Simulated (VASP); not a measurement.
# Quasiparticle energies of NaCl in VASP, part 3 of 5

How does the gap of NaCl change from the starting functional to GW? The cell is of the rock-salt type, one of the forms listed for this formula, which need not be the common one. The start is a cell from a database of measured crystal structures.

VASP 6.6.1, plane waves and PAW; the level of theory is named at each step.

So far, quasiparticle gap on the mesh (eV): step 4 (evGW0) 8.62. Also gap on the k-mesh (eV): step 3 (empty bands, functional PBE) 5.15.

The database entry behind the starting cell differs from later determinations by our own check (an axis about 0.4 % short against later determinations), so it need not match the best structure at ambient conditions.

**5. evGW**

This step: evGW on PBE; plane waves and PAW (Cl_GW, Na_sv_GW) (VASP 6.6.1).

The levels are updated in both G and W; wider gaps weaken the screening and open the gap further.

File INCAR:

```
SYSTEM = NaCl
PREC = Accurate
ENCUT = 400
ISMEAR = 0
SIGMA = 0.01
LREAL = .FALSE.
GGA = PE
NBANDS = 288
ALGO = EVGW
NELMGW = 4
ENCUTGW = 200
NOMEGA = 64
PRECFOCK = Fast
NBANDSGW = 16
LWAVE = .FALSE.
LCHARG = .FALSE.
```

File POSCAR:

```
NaCl
1.0
    0.0000000000      2.8100000000      2.8100000000
    2.8100000000      0.0000000000      2.8100000000
    2.8100000000      2.8100000000      0.0000000000
Cl Na
1 1
Direct
    0.5000000000      0.5000000000      0.5000000000
    0.0000000000      0.0000000000      0.0000000000
```

File KPOINTS:

```
Automatic mesh
0
Gamma
4 4 4
0 0 0
```

The projector-augmented-wave data sets are Cl_GW and Na_sv_GW (PBE family, release 64).

The run is started by

```sh
mpirun -np 8 vasp_std
```

The program printed:

```text
[banner, memory and clock lines left out]
running    8 mpi-ranks, on    1 nodes
 distrk:  each k-point on    8 cores,    1 groups
 distr:  one band on    1 cores,    8 groups

 POSCAR found type information on POSCAR ClNa
 POSCAR found :  2 types and       2 ions
 [... a notice as in an earlier step ...]

 [... a notice as in an earlier step ...]

 LDA part: xc-table for (Slater+PW92), standard interpolation
 found WAVECAR, reading the header
 POSCAR, INCAR and KPOINTS ok, starting setup
 FFT: planning ... GRIDC
 FFT: planning ... GRID_SOFT
 FFT: planning ... GRID
 reading WAVECAR
 the WAVECAR file was read successfully
 initial charge from wavefunction
 available memory per node:     71.18 GB, setting MAXMEM to     72892

 The Fermi energy was updated, please check that it is located mid-gap
 values below the HOMO (VB) or above the LUMO (CB) will cause erroneous energies
 E-fermi :   1.7043

 calculate exact exchange contribution
 the WAVEDER file was read successfully
energies w=
    0.000    0.000    1.242    0.000    2.481    0.000    3.714    0.000
    4.940    0.000    6.156    0.000    7.361    0.000    8.552    0.000
    9.729    0.000   10.891    0.000   12.037    0.000   13.167    0.000
   14.283    0.000   15.384    0.000   16.471    0.000   17.545    0.000
   18.608    0.000   19.661    0.000   20.705    0.000   21.743    0.000
   22.776    0.000   23.806    0.000   24.835    0.000   25.865    0.000
   26.900    0.000   27.940    0.000   28.989    0.000   30.050    0.000
   31.125    0.000   32.217    0.000   33.331    0.000   34.469    0.000
   35.636    0.000   36.836    0.000   38.074    0.000   39.355    0.000
   40.685    0.000   42.071    0.000   43.521    0.000   45.042    0.000
   46.646    0.000   48.344    0.000   50.148    0.000   52.074    0.000
   54.139    0.000   56.366    0.000   58.779    0.000   61.409    0.000
   64.292    0.000   67.474    0.000   71.009    0.000   74.968    0.000
   79.436    0.000   84.528    0.000   90.389    0.000   97.215    0.000
  105.268    0.000  114.918    0.000  126.691    0.000  141.371    0.000
  160.175    0.000  185.101    0.000  219.675    0.000  270.757    0.000
 responsefunction array rank=     296
 LDA part: xc-table for (Slater+PW92), standard interpolation

 min. memory requirement per mpi rank    192.7 MB, per node   1541.7 MB

 allocating   8 responsefunctions rank=   296
 shmem allocating  64 responsefunctions rank=   296
 response function shared by NCSHMEM nodes    1
 Doing            8  frequencies on each core in blocks of           64
NQ=   1    0.0000    0.0000    0.0000,
|.........|.........|.........|.........|.........|.........|.........|.........
 performed        360000 updates of chi_q(r,r)
 total number of BLAS operations        230.94 Gflops
NQ=   2    0.2500    0.0000    0.0000,
|.........|.........|.........|.........|.........|.........|.........|.........
 performed       1052000 updates of chi_q(r,r)
 total number of BLAS operations        693.47 Gflops
NQ=   3    0.5000    0.0000    0.0000,
|.........|.........|.........|.........|.........|.........|.........|.........
 performed       1578000 updates of chi_q(r,r)
 total number of BLAS operations       1004.99 Gflops
NQ=   4    0.2500    0.2500    0.0000,
|.........|.........|.........|.........|.........|.........|.........|.........
 performed       2205000 updates of chi_q(r,r)
 total number of BLAS operations       1427.31 Gflops
NQ=   5    0.5000    0.2500    0.0000,
|.........|.........|.........|.........|.........|.........|.........|.........
 performed       3044000 updates of chi_q(r,r)
 total number of BLAS operations       1965.31 Gflops
NQ=   6   -0.2500    0.2500    0.0000,
|.........|.........|.........|.........|.........|.........|.........|.........
 performed       3791000 updates of chi_q(r,r)
 total number of BLAS operations       2444.25 Gflops
NQ=   7    0.5000    0.5000    0.0000,
|.........|.........|.........|.........|.........|.........|.........|.........
 performed       4280000 updates of chi_q(r,r)
 total number of BLAS operations       2764.55 Gflops
NQ=   8   -0.2500    0.5000    0.2500,
|.........|.........|.........|.........|.........|.........|.........|.........
 performed       4916000 updates of chi_q(r,r)
 total number of BLAS operations       3164.03 Gflops
 resolving degeneracies of screened two electron integrals

 calculate QP shifts <psi_nk| G(iteration)W_0 |psi_nk>: iteration 1
 allocating   8 responsefunctions rank=   296
 shmem allocating  64 responsefunctions rank=   296
 response function shared by NCSHMEM nodes    1
 Doing            8  frequencies on each core in blocks of           64
NQ=   1    0.0000    0.0000    0.0000,
|.........|.........|.........|.........|.........|.........|.........|.........
 performed        360000 updates of chi_q(r,r)
 total number of BLAS operations        230.94 Gflops
NQ=   2    0.2500    0.0000    0.0000,
|.........|.........|.........|.........|.........|.........|.........|.........
 performed       1052000 updates of chi_q(r,r)
 total number of BLAS operations        693.47 Gflops
NQ=   3    0.5000    0.0000    0.0000,
|.........|.........|.........|.........|.........|.........|.........|.........
 performed       1578000 updates of chi_q(r,r)
 total number of BLAS operations       1004.99 Gflops
NQ=   4    0.2500    0.2500    0.0000,
|.........|.........|.........|.........|.........|.........|.........|.........
 performed       2205000 updates of chi_q(r,r)
 total number of BLAS operations       1427.31 Gflops
NQ=   5    0.5000    0.2500    0.0000,
|.........|.........|.........|.........|.........|.........|.........|.........
 performed       3044000 updates of chi_q(r,r)
 total number of BLAS operations       1965.31 Gflops
NQ=   6   -0.2500    0.2500    0.0000,
|.........|.........|.........|.........|.........|.........|.........|.........
 performed       3791000 updates of chi_q(r,r)
 total number of BLAS operations       2444.25 Gflops
NQ=   7    0.5000    0.5000    0.0000,
|.........|.........|.........|.........|.........|.........|.........|.........
 performed       4280000 updates of chi_q(r,r)
 total number of BLAS operations       2764.55 Gflops
NQ=   8   -0.2500    0.5000    0.2500,
|.........|.........|.........|.........|.........|.........|.........|.........
 performed       4916000 updates of chi_q(r,r)
 total number of BLAS operations       3164.03 Gflops
 resolving degeneracies of screened two electron integrals

 calculate QP shifts <psi_nk| G(iteration)W_0 |psi_nk>: iteration 2
 allocating   8 responsefunctions rank=   296
 shmem allocating  64 responsefunctions rank=   296
 response function shared by NCSHMEM nodes    1
 Doing            8  frequencies on each core in blocks of           64
NQ=   1    0.0000    0.0000    0.0000,
|.........|.........|.........|.........|.........|.........|.........|.........
 performed        360000 updates of chi_q(r,r)
 total number of BLAS operations        230.94 Gflops
NQ=   2    0.2500    0.0000    0.0000,
|.........|.........|.........|.........|.........|.........|.........|.........
 performed       1052000 updates of chi_q(r,r)
 total number of BLAS operations        693.47 Gflops
NQ=   3    0.5000    0.0000    0.0000,
|.........|.........|.........|.........|.........|.........|.........|.........
 performed       1578000 updates of chi_q(r,r)
 total number of BLAS operations       1004.99 Gflops
NQ=   4    0.2500    0.2500    0.0000,
|.........|.........|.........|.........|.........|.........|.........|.........
 performed       2205000 updates of chi_q(r,r)
 total number of BLAS operations       1427.31 Gflops
NQ=   5    0.5000    0.2500    0.0000,
|.........|.........|.........|.........|.........|.........|.........|.........
 performed       3044000 updates of chi_q(r,r)
 total number of BLAS operations       1965.31 Gflops
NQ=   6   -0.2500    0.2500    0.0000,
|.........|.........|.........|.........|.........|.........|.........|.........
 performed       3791000 updates of chi_q(r,r)
 total number of BLAS operations       2444.25 Gflops
NQ=   7    0.5000    0.5000    0.0000,
|.........|.........|.........|.........|.........|.........|.........|.........
 performed       4280000 updates of chi_q(r,r)
 total number of BLAS operations       2764.55 Gflops
NQ=   8   -0.2500    0.5000    0.2500,
|.........|.........|.........|.........|.........|.........|.........|.........
 performed       4916000 updates of chi_q(r,r)
 total number of BLAS operations       3164.03 Gflops
 resolving degeneracies of screened two electron integrals

 calculate QP shifts <psi_nk| G(iteration)W_0 |psi_nk>: iteration 3
 allocating   8 responsefunctions rank=   296
 shmem allocating  64 responsefunctions rank=   296
 response function shared by NCSHMEM nodes    1
 Doing            8  frequencies on each core in blocks of           64
NQ=   1    0.0000    0.0000    0.0000,
|.........|.........|.........|.........|.........|.........|.........|.........
 performed        360000 updates of chi_q(r,r)
 total number of BLAS operations        230.94 Gflops
NQ=   2    0.2500    0.0000    0.0000,
|.........|.........|.........|.........|.........|.........|.........|.........
 performed       1052000 updates of chi_q(r,r)
 total number of BLAS operations        693.47 Gflops
NQ=   3    0.5000    0.0000    0.0000,
|.........|.........|.........|.........|.........|.........|.........|.........
 performed       1578000 updates of chi_q(r,r)
 total number of BLAS operations       1004.99 Gflops
NQ=   4    0.2500    0.2500    0.0000,
|.........|.........|.........|.........|.........|.........|.........|.........
 performed       2205000 updates of chi_q(r,r)
 total number of BLAS operations       1427.31 Gflops
NQ=   5    0.5000    0.2500    0.0000,
|.........|.........|.........|.........|.........|.........|.........|.........
 performed       3044000 updates of chi_q(r,r)
 total number of BLAS operations       1965.31 Gflops
NQ=   6   -0.2500    0.2500    0.0000,
|.........|.........|.........|.........|.........|.........|.........|.........
 performed       3791000 updates of chi_q(r,r)
 total number of BLAS operations       2444.25 Gflops
NQ=   7    0.5000    0.5000    0.0000,
|.........|.........|.........|.........|.........|.........|.........|.........
 performed       4280000 updates of chi_q(r,r)
 total number of BLAS operations       2764.55 Gflops
NQ=   8   -0.2500    0.5000    0.2500,
|.........|.........|.........|.........|.........|.........|.........|.........
 performed       4916000 updates of chi_q(r,r)
 total number of BLAS operations       3164.03 Gflops
 resolving degeneracies of screened two electron integrals

 calculate QP shifts <psi_nk| G(iteration)W_0 |psi_nk>: iteration 4
 entering main loop
```

It took 87 s on 8 MPI ranks of Intel Xeon 6975P-C (Granite Rapids), shared host; peak memory 2.3 GiB.

OUTCAR, selected parts (step 5):

```text
   NELECT =      16.0000    total number of electrons

 E-fermi :   1.7043

 QP shifts <psi_nk| G(iteration)W_0 |psi_nk>: iteration 2
 k-point   1 :       0.0000    0.0000    0.0000
  band No. old QP-enery  QP-energies   sigma(KS)   T+V_ion+V_H  V^pw_x(r,r')   Z            occupation Imag(sigma)
    ...
      5     -15.1962     -16.2853     -18.1040       1.4078     -24.2361       0.7260       2.0000       0.7407
      6      -2.9873      -3.6105     -17.3950      13.6625     -18.9062       0.8363       2.0000       0.0848
      7      -2.9873      -3.6105     -17.3950      13.6625     -18.9062       0.8363       2.0000       0.0848
      8      -2.9873      -3.6105     -17.3950      13.6625     -18.9062       0.8363       2.0000       0.0848
      9       5.1244       5.4285      -6.9770      12.4454      -4.0622       0.8840       0.0000      -0.0879
     10      11.3277      11.7116      -6.7152      18.4816      -3.5114       0.8748       0.0000      -0.1066
     11      11.3277      11.7116      -6.7152      18.4816      -3.5114       0.8748       0.0000      -0.1066
     12      11.3277      11.7116      -6.7152      18.4816      -3.5114       0.8748       0.0000      -0.1066
    ...

 k-point   2 :       0.2500    0.0000    0.0000
  band No. old QP-enery  QP-energies   sigma(KS)   T+V_ion+V_H  V^pw_x(r,r')   Z            occupation Imag(sigma)
    ...
      5     -15.0161     -16.1113     -18.3376       1.8100     -24.4146       0.7246       2.0000       0.7035
      6      -4.2087      -4.8783     -16.0991      11.0896     -17.7109       0.8362       2.0000       0.0965
      7      -3.1526      -3.7816     -17.2434      13.3390     -18.7746       0.8366       2.0000       0.0865
      8      -3.1526      -3.7816     -17.2434      13.3390     -18.7746       0.8366       2.0000       0.0865
      9       6.6552       6.9790      -7.4847      14.5090      -4.5050       0.8772       0.0000      -0.0925
     10      10.1491      10.5295      -6.9397      17.5251      -3.7718       0.8719       0.0000      -0.1078
     11      11.7047      12.1068      -7.1832      19.3497      -3.9292       0.8707       0.0000      -0.1106
     12      11.7047      12.1068      -7.1832      19.3497      -3.9292       0.8707       0.0000      -0.1106
    ...

 QP shifts <psi_nk| G(iteration)W_0 |psi_nk>: iteration 3
 k-point   1 :       0.0000    0.0000    0.0000
  band No. old QP-enery  QP-energies   sigma(KS)   T+V_ion+V_H  V^pw_x(r,r')   Z            occupation Imag(sigma)
    ...
      5     -16.2853     -16.7092     -18.2712       1.4078     -24.2361       0.7333       2.0000       0.6419
      6      -3.6105      -3.7679     -17.4586      13.6625     -18.9062       0.8482       2.0000       0.0754
      7      -3.6105      -3.7679     -17.4586      13.6625     -18.9062       0.8482       2.0000       0.0754
      8      -3.6105      -3.7679     -17.4586      13.6625     -18.9062       0.8482       2.0000       0.0754
      9       5.4285       5.5132      -6.9220      12.4454      -4.0622       0.8921       0.0000      -0.0821
     10      11.7116      11.8149      -6.6531      18.4816      -3.5114       0.8832       0.0000      -0.0979
     11      11.7116      11.8149      -6.6531      18.4816      -3.5114       0.8832       0.0000      -0.0979
     12      11.7116      11.8149      -6.6531      18.4816      -3.5114       0.8832       0.0000      -0.0979
    ...

 QP shifts <psi_nk| G(iteration)W_0 |psi_nk>: iteration 4
 k-point   1 :       0.0000    0.0000    0.0000
  band No. old QP-enery  QP-energies   sigma(KS)   T+V_ion+V_H  V^pw_x(r,r')   Z            occupation Imag(sigma)
    ...
      5     -16.7092     -16.8321     -18.2845       1.4078     -24.2361       0.7338       2.0000       0.6385
      6      -3.7679      -3.8077     -17.4771      13.6625     -18.9062       0.8512       2.0000       0.0730
      7      -3.7679      -3.8077     -17.4771      13.6625     -18.9062       0.8512       2.0000       0.0730
      8      -3.7679      -3.8077     -17.4771      13.6625     -18.9062       0.8512       2.0000       0.0730
      9       5.5132       5.5354      -6.9073      12.4454      -4.0622       0.8941       0.0000      -0.0805
     10      11.8149      11.8415      -6.6366      18.4816      -3.5114       0.8854       0.0000      -0.0958
     11      11.8149      11.8415      -6.6366      18.4816      -3.5114       0.8854       0.0000      -0.0958
     12      11.8149      11.8415      -6.6366      18.4816      -3.5114       0.8854       0.0000      -0.0958
    ...

[... 16 parts as in an earlier step ...]

[... 22 further parts left out ...]
```

Numbers from this step:

```yaml
quasiparticle_gap_on_the_mesh: 9.343 eV
smallest_direct_quasiparticle_gap_on_the_mesh: 9.343 eV
```

QP gap by iteration, by row:

| iteration | gap (eV) | direct gap (eV) |
| --- | --- | --- |
| 1 | 8.112 | 8.112 |
| 2 | 9.039 | 9.039 |
| 3 | 9.281 | 9.281 |
| 4 | 9.343 | 9.343 |

GW takes the gap from 5.155 to 9.343 eV. That is +720 meV against evGW0 on PBE. The last pass still moved it by +62 meV. The value holds for 288 bands, ENCUTGW = 200 eV and this mesh, and isn't shown to be converged in them.

**Correction: the frequency grid was too coarse**

The main run discussed here is from an earlier part, so its input isn't shown above.

One setting of the run of evGW0 on PBE for NaCl with 288 bands and a gap of 8.623 eV needs a second look, although the log doesn't warn of it: the frequency grid. NOMEGA = 64 has to cover frequencies up to 271 eV, and near 10 eV its points are 1.16 eV apart. Unless CSHIFT is set, fewer frequencies also mean a wider broadening of the response, and a wide broadening shifts the quasiparticle levels.

The cure is more frequencies, with the end of the grid's dense part (OMEGAMAX) set by hand. CSHIFT is fixed as well, or the broadening would change with every grid. After a fresh ground state and empty bands, the GW step runs with these changes:

```diff
-NOMEGA = 64
+NOMEGA = 384
+MAXMEM = 1400
+OMEGAMAX = 30
+CSHIFT = 0.2
```

MAXMEM only caps each rank's memory. Started by `mpirun -np 8 vasp_std`, it gives these band edges in OUTCAR:

```text
 k-point   1 :       0.0000    0.0000    0.0000
  band No. old QP-enery  QP-energies   sigma(KS)   T+V_ion+V_H  V^pw_x(r,r')   Z            occupation Imag(sigma)
    ...
      8      -3.3824      -3.3932     -17.0584      13.6625     -18.9062       0.7984       2.0000       0.0244
      9       5.1957       5.1957      -7.2497      12.4454      -4.0622       0.8573       0.0000      -0.0372
```

One finer run alone wouldn't show convergence, so it is part of a series:

| run | NOMEGA | OMEGAMAX (eV) | CSHIFT (eV) | spacing near 10 eV (eV) | gap (eV) | wall time |
| --- | --- | --- | --- | --- | --- | --- |
| first run | 64 | default | default | 1.16 | 8.623 | 88 s |
| the same again | 64 | default | default | 1.16 | 8.623 | 5.5 min |
| test | 192 | 30 | 0.4 | 0.30 | 8.602 | 7.9 min |
| test | 192 | 30 | 0.2 | 0.30 | 8.589 | 8 min |
| rerun | 384 | 30 | 0.2 | 0.15 | 8.589 | 11 min |

Doubling the grid from 192 to 384 points moves the gap by under 1 meV. Halving the broadening from 0.4 to 0.2 eV moves it by 13 meV. So the frequency integration is now good to about 0.02 eV. The first run was on 8 MPI ranks of Intel Xeon 6975P-C (Granite Rapids), shared host. The new runs used another build of VASP 6.6.1, on 8 MPI ranks of AMD EPYC (Zen 4) in a virtual machine, shared host.

Each of these GW runs was repeated in this way:

| run | first gap (eV) | rerun (eV) | change (eV) | NOMEGA | last doubling (eV) | wall time, on various hosts |
| --- | --- | --- | --- | --- | --- | --- |
| evGW0 on PBE | 8.623 | 8.589 | -0.034 | 64 → 384 | 0.000 | 88 s (8 ranks) → 11 min (8 ranks) |
| evGW on PBE (step 5) | 9.343 | 9.330 | -0.013 | 64 → 384 | -0.005 | 87 s (8 ranks) → 5.6 min (8 ranks) |

The gaps move by -0.034 to -0.013 eV. The reruns' values replace the first ones, but for the doubts below. Anything else that rests on VASP's first quasiparticle levels still carries the first grid's error. Convergence in the bands, the response cutoff and the k mesh is a separate matter, which this test doesn't settle.

- EvGW on PBE (step 5). The last of its 4 passes still moves the gap by 0.06 eV, so it hasn't reached self-consistency.

(Part 3 of 5 ends here.)

[Lines on the potential files, build, host, timing and source positions are cut from VASP's logs without a mark.]

[Logs are printed without paths, hosts, clocks, repeated set-up lines and the standing remarks that a program may print on its own settings, such as how far it seeks lower states.]

[Hosts, paths, dates, database ids (printed as entryN), source tags and the programs' standing remarks are cut or masked in the printed files.]

[Pressures printed for these runs are not shown converged in the cutoff: they can be off by several GPa and have the wrong sign.]

[In band tables of VASP the shares of atoms and orbitals are scaled to a sum of 1 inside the atoms' spheres.]
